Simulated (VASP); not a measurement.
# Si5F (P-6m2) in VASP: notebook, part 2 of 2

VASP 6.6.1. The steps go on from the part before.

## Step 5: Relaxation of cell and atoms, PBE

This run uses another cell than the first one, of 14.18 Å³/atom.

INCAR

```
SYSTEM = Si5F
ALGO = Normal
EDIFF = 1E-6
EDIFFG = -0.01
ENCUT = 600
GGA = PE
IBRION = 2
ISIF = 3
ISMEAR = 0
LASPH = .TRUE.
LCHARG = .FALSE.
LREAL = .FALSE.
LWAVE = .FALSE.
NELM = 60
NSW = 100
PREC = Accurate
SIGMA = 0.1
```

KPOINTS

```
k-points
0
G
  12 12 4
  0 0 0
```

POSCAR

```
Si5F
1.0
    2.8814331481      0.0000000000      0.0000000000
   -1.4407165741      2.4953943056      0.0000000000
    0.0000000000      0.0000000000     11.8365450491
Si F
5 1
Direct
    0.6666666667      0.3333333333      0.8384556192
    0.3333333333      0.6666666667      0.6660640215
    0.6666666667      0.3333333333      0.5000000000
    0.3333333333      0.6666666667      0.3339359785
    0.6666666667      0.3333333333      0.1615443808
    0.3333333333      0.6666666667      0.0000000000
```

Started as:

```
cat potpaw_PBE.64/Si/POTCAR potpaw_PBE.64/F/POTCAR > POTCAR
mpirun -np 1 vasp_std > vasp.out
```

Run time: 33 min. Hardware: 1 thread of Intel Xeon Platinum 8259CL at 2.50GHz (Skylake/Cascade Lake), shared host; peak memory 0.29 GiB.

It converged, with:

```
Free energy                           : -28.2347 eV
Relaxed volume                        : 13.57 Å³/atom
Relaxed cell                          : a = 2.666 Å, b = 2.666 Å, c = 13.226 Å, α = 90.00°, β = 90.00°, γ = 120.00°
Space group after relaxing (to 0.1 Å) : P-6m2 (No. 187)
Energy gained by relaxing             : 38.0 meV/atom
Ionic steps                           : 43
Pressure after relaxing               : 0.0 GPa
Largest force after relaxing          : 0.008 eV/Å
```

Forces in eV/Å, atoms in the order of the input:
```
Si   0.000  0.000 -0.008
Si   0.000  0.000  0.000
Si   0.000  0.000  0.000
Si   0.000  0.000  0.000
Si   0.000  0.000  0.008
F    0.000  0.000  0.000
```

Stress tensor (GPa, compression positive):
```
-0.05  0.00  0.00
 0.00 -0.05  0.00
 0.00  0.00  0.05
```

The path:
| step | energy change (eV) | largest force (eV/Å) | pressure (GPa) | volume (Å³) |
| --- | --- | --- | --- | --- |
| 1 | 0.0000 | 0.0939 | 0.32 | 85.11 |
| 3 | -0.0275 | 0.2839 | -2.05 | 86.50 |
| 5 | -0.0366 | 0.3015 | -4.89 | 88.54 |
| 7 | -0.0406 | 0.3210 | -5.16 | 88.68 |
| 9 | -0.0504 | 0.3600 | -6.09 | 89.23 |
| 11 | -0.0798 | 0.2988 | -5.74 | 88.54 |
| 13 | -0.1433 | 0.2460 | -3.87 | 85.43 |
| 15 | -0.1727 | 0.2404 | -2.20 | 83.44 |
| 17 | -0.1894 | 0.2641 | -1.40 | 82.52 |
| 19 | -0.1968 | 0.2509 | 2.18 | 79.76 |
| 21 | -0.2137 | 0.1764 | 0.26 | 81.03 |
| 23 | -0.2188 | 0.0958 | -0.14 | 81.36 |
| 25 | -0.2202 | 0.0714 | -0.46 | 81.65 |
| 27 | -0.2215 | 0.0425 | 0.09 | 81.15 |
| 29 | -0.2224 | 0.0056 | -0.03 | 81.36 |
| 31 | -0.2226 | 0.0420 | -0.11 | 81.52 |
| 33 | -0.2232 | 0.0427 | -0.12 | 81.56 |
| 35 | -0.2256 | 0.0653 | -0.23 | 81.72 |
| 37 | -0.2262 | 0.0469 | -0.13 | 81.57 |
| 39 | -0.2264 | 0.0271 | 0.01 | 81.42 |
| 41 | -0.2279 | 0.0279 | -0.05 | 81.43 |
| 43 | -0.2280 | 0.0080 | -0.02 | 81.39 |

Final structure:
```
CELL_PARAMETERS angstrom
2.66566 0.00000 0.00000
-1.33283 2.30853 0.00000
0.00000 0.00000 13.22614
ATOMIC_POSITIONS crystal
Si 0.66667 0.33333 0.85272
Si 0.33333 0.66667 0.67516
Si 0.66667 0.33333 0.50000
Si 0.33333 0.66667 0.32484
Si 0.66667 0.33333 0.14728
F 0.33333 0.66667 0.00000
```

Levels at points of the mesh, in eV from the Fermi level:
```csv
k point,band 9,band 10,band 11,band 12,band 13,band 14,band 15,band 16,band 17
"(0.00, 0.00, 0.00)",-3.28,-3.28,-3.20,1.31,2.85,7.43,9.21,9.52,9.52
"(0.50, 0.00, 0.00)",-5.03,-4.47,-3.89,-3.25,-2.63,-2.19,0.31,1.30,2.70
"(0.00, 0.00, 0.50)",-3.28,-3.28,-1.40,-0.25,4.26,6.03,9.51,9.51,10.06
"(0.50, 0.00, 0.50)",-4.77,-4.40,-3.89,-3.60,-2.92,-1.64,0.13,1.37,2.56
```

Caveat: the highest band isn't always empty, so the run may have too few bands.

## Step 6: Relaxation of cell and atoms, PBE, collinear spin

This run uses another cell than the first one, of 17.57 Å³/atom.

INCAR

```
SYSTEM = Si5F
ALGO     = Normal         ! electronic algorithm
EDIFF    = 1E-6           ! SCF threshold, eV
EDIFFG   = -0.04          ! ionic threshold
ENCUT    = 600            ! plane-wave cutoff, eV
GGA      = PE             ! functional
IBRION   = 2              ! ionic algorithm
ISIF     = 3              ! what is computed and relaxed
ISMEAR   = 0              ! smearing method
ISPIN    = 2              ! spin polarisation
LASPH    = .True.         ! aspherical terms in the spheres
LCHARG   = .False.        ! write CHGCAR
LORBIT   = 11             ! projections on sites
LREAL    = .False.        ! projectors in reciprocal space
LWAVE    = .False.        ! write WAVECAR
MAGMOM   = 0 0 0 0 0 1    ! initial moments
NELM     = 150            ! most SCF steps
NSW      = 90             ! ionic steps
PREC     = Accurate       ! precision mode
SIGMA    = 0.1            ! smearing width, eV
```

KPOINTS

```
k-points
0
Gamma
  6 6 2
  0 0 0
```

POSCAR

```
Si5F
1.0
    2.8730201800      0.0000000000      0.0000000000
   -1.4365100900      2.4881084700      0.0000000000
    0.0000000000      0.0000000000     14.7469713100
Si F
5 1
Direct
    0.6666666700      0.3333333300      0.8184250000
    0.3333333300      0.6666666700      0.6598208500
    0.6666666700      0.3333333300      0.5000000000
    0.3333333300      0.6666666700      0.3401791500
    0.6666666700      0.3333333300      0.1815750000
    0.3333333300      0.6666666700      0.0000000000
```

Potentials or basis: VASP PAW PBE potentials, release 64 (Si, F).

Started as:

```
cat potpaw_PBE.64/Si/POTCAR potpaw_PBE.64/F/POTCAR > POTCAR
mpirun -np 1 vasp_std > vasp.out
```

Run time: 8.4 min. Hardware: 1 thread of Intel Xeon Platinum 8259CL at 2.50GHz (Skylake/Cascade Lake), shared host; peak memory 0.31 GiB.

Results (log left out):

```yaml
Free_energy: -28.1239 eV
Relaxed_volume: 14.17 Å³/atom
Relaxed_cell: a = 2.879 Å, b = 2.879 Å, c = 11.845 Å, α = 90.00°, β = 90.00°, γ = 120.00°
Space_group_after_relaxing_to_0.1_Å: P-6m2 (No. 187)
Energy_gained_by_relaxing: 369.8 meV/atom
Ionic_steps: 10
Pressure_after_relaxing: 0.0 GPa
Largest_force_after_relaxing: 0.018 eV/Å
Net_moment: 0.00 μB per cell
Valence_electrons_inside_the_program's_atomic_spheres: Si 1.48, 1.57, 1.56 (equal values listed once); F 6.01
```

Forces in eV/Å, atoms in the order of the input:
```
Si   0.000  0.000  0.018
Si   0.000  0.000 -0.018
Si   0.000  0.000  0.000
Si   0.000  0.000  0.018
Si   0.000  0.000 -0.018
F    0.000  0.000  0.000
```

Stress tensor (GPa, compression positive):
```
 0.00  0.00  0.00
 0.00  0.00  0.00
 0.00  0.00 -0.09
```

The path:
```csv
step,energy change (eV),largest force (eV/Å),pressure (GPa),volume (Å³)
1,0.0000,0.4923,-10.54,105.42
2,-1.1801,1.5786,-4.09,88.65
3,-1.3797,1.8491,1.76,82.30
4,-1.4006,1.9239,4.83,79.71
5,-1.6988,0.9986,14.16,75.73
6,-1.7596,1.1618,10.95,76.81
7,-2.1682,0.4957,-0.60,86.10
8,-2.1683,0.4978,-0.51,85.99
9,-2.1921,0.3585,-0.46,85.72
10,-2.2188,0.0178,-0.03,85.00
```

Final structure:
```cif
data_structure
_symmetry_space_group_name_H-M 'P 1'
_symmetry_Int_Tables_number 1
_cell_length_a 2.8785
_cell_length_b 2.8785
_cell_length_c 11.8451
_cell_angle_alpha 90.000
_cell_angle_beta 90.000
_cell_angle_gamma 120.000
_cell_volume 85.00
loop_
_atom_site_label
_atom_site_type_symbol
_atom_site_fract_x
_atom_site_fract_y
_atom_site_fract_z
_atom_site_occupancy
Si1 Si 0.66667 0.33333 0.83853 1
Si2 Si 0.33333 0.66667 0.66620 1
Si3 Si 0.66667 0.33333 0.50000 1
Si4 Si 0.33333 0.66667 0.33380 1
Si5 Si 0.66667 0.33333 0.16147 1
F1 F 0.33333 0.66667 0.00000 1
```

Levels at points of the mesh, in eV from the Fermi level:
Spin up:
```csv
k point,band 9,band 10,band 11,band 12,band 13,band 14,band 15,band 16,band 17,band 18
"(0.00, 0.00, 0.00)",-3.87,-2.07,-0.79,4.10,5.60,5.60,5.79,6.50,6.50,7.56
"(0.50, 0.00, 0.00)",-5.04,-4.34,-4.27,-3.12,-1.27,-0.64,0.63,1.43,2.32,2.37
"(0.00, 0.00, 0.50)",-3.87,-3.87,0.79,2.51,5.60,5.60,6.51,6.51,7.53,7.71
"(0.50, 0.00, 0.50)",-4.82,-4.34,-4.34,-3.19,-1.60,-0.16,0.54,1.42,2.19,2.44
```
Spin down:
| k point | band 9 | band 10 | band 11 | band 12 | band 13 | band 14 | band 15 | band 16 | band 17 | band 18 |
| --- | --- | --- | --- | --- | --- | --- | --- | --- | --- | --- |
| (0.00, 0.00, 0.00) | -3.87 | -2.07 | -0.79 | 4.10 | 5.60 | 5.60 | 5.79 | 6.50 | 6.50 | 7.56 |
| (0.50, 0.00, 0.00) | -5.04 | -4.34 | -4.27 | -3.12 | -1.27 | -0.64 | 0.63 | 1.43 | 2.32 | 2.37 |
| (0.00, 0.00, 0.50) | -3.87 | -3.87 | 0.79 | 2.51 | 5.60 | 5.60 | 6.51 | 6.51 | 7.53 | 7.71 |
| (0.50, 0.00, 0.50) | -4.82 | -4.34 | -4.34 | -3.19 | -1.60 | -0.16 | 0.54 | 1.42 | 2.19 | 2.44 |

Caveat: the k points lie up to 0.42 Å⁻¹ apart in the final cell; the volume moved by over 15 % at a fixed basis, so the end points are rough.

## Step 7: The runs side by side

```tsv
task	spin	cell	k mesh	cutoff (eV)	gap on the mesh (eV)	pressure (GPa)	moment (μB)	relaxed volume (Å³/atom)	largest force (eV/Å)
single point	off	a = 2.669, b = 2.669, c = 13.295 Å, angles 90.0, 90.0, 120.0°, 6 atoms, atomic positions A	12 × 12 × 4	520	none	-0.1	-	-	0.01
single point	collinear	a = 2.873, b = 2.873, c = 14.747 Å, angles 90.0, 90.0, 120.0°, 6 atoms, atomic positions B	6 × 6 × 2	520	none	-10.5	0.00	-	0.63
single point	off	a = 2.676, b = 2.676, c = 13.220 Å, angles 90.0, 90.0, 120.0°, 6 atoms, atomic positions C	18 × 18 × 4	520	none	-0.1	-	-	0.01
relaxation of cell and atoms	off	relaxed from a = 2.881, b = 2.881, c = 11.837 Å, angles 90.0, 90.0, 120.0°, 6 atoms, atomic positions D	12 × 12 × 4	600	-	0.0	-	13.57	0.01
relaxation of cell and atoms	collinear	relaxed from a = 2.873, b = 2.873, c = 14.747 Å, angles 90.0, 90.0, 120.0°, 6 atoms, atomic positions B	6 × 6 × 2	600	none	0.0	0.00	14.17	0.02
```

Alike in all rows: level PBE; potentials or basis VASP PAW PBE potentials, release 64 (Si, F); smearing gaussian 0.1 eV.

Caveats: some runs use coarse meshes; an odd number of electrons without spin polarisation forces a metal (at least some runs); a magnetic or distorted state may lie lower (at least some runs); the highest band isn't always empty, so the run may have too few bands (at least some runs); the volume moved by over 15 % at a fixed basis, so the end points are rough (at least some runs).

Absolute energies hang on the potentials; compare differences alone.

Follow-up:

There is a warning in the output of one of the VASP runs behind these results (Si5F, PBE, 12×12×4 mesh):

```
Your highest band is occupied at some k-points! Unless you are
performing a calculation for an insulator or semiconductor, without
unoccupied bands, you have included TOO FEW BANDS!! Please increase
the parameter NBANDS in file INCAR to ensure that the highest band
is unoccupied at all k-points. It is always recommended to include
a few unoccupied bands to accelerate the convergence of
molecular-dynamics runs (even for insulators or semiconductors),
since the presence of unoccupied bands improves wavefunction
prediction and helps to suppress 'band-crossings'.
```

With 17 bands the highest one wasn't always empty. A run without an empty band can't tell whether further states should be occupied, and if they should, its results are off.

So the calculation was run again with this line in the INCAR, and nothing else changed:

```
NBANDS = 24
```

The warning no longer appears.

|  | first run | second run |
| --- | --- | --- |
| energy per atom, σ → 0 (eV) | -4.7051 | -4.7094 |
| relaxed volume per atom (Å³) | 13.57 | 13.64 |
| relaxed length of the first cell vector (Å) | 2.666 | 2.666 |
| relaxed length of the third cell vector (Å) | 13.226 | 13.294 |

With the change the energy per atom falls by 0.0043 eV. As far as this setting goes, the second run's values are the better ones. But the second run ends far from its input cell, whose plane waves it kept, so it should be relaxed again from there. The other settings and the input cell are as before, and weren't tested.

Both runs used VASP 6.6.1, the later one in a build with local bug fixes that don't change this comparison. The second took 18 min on one core of an Intel Xeon 6975P-C, on a shared host.
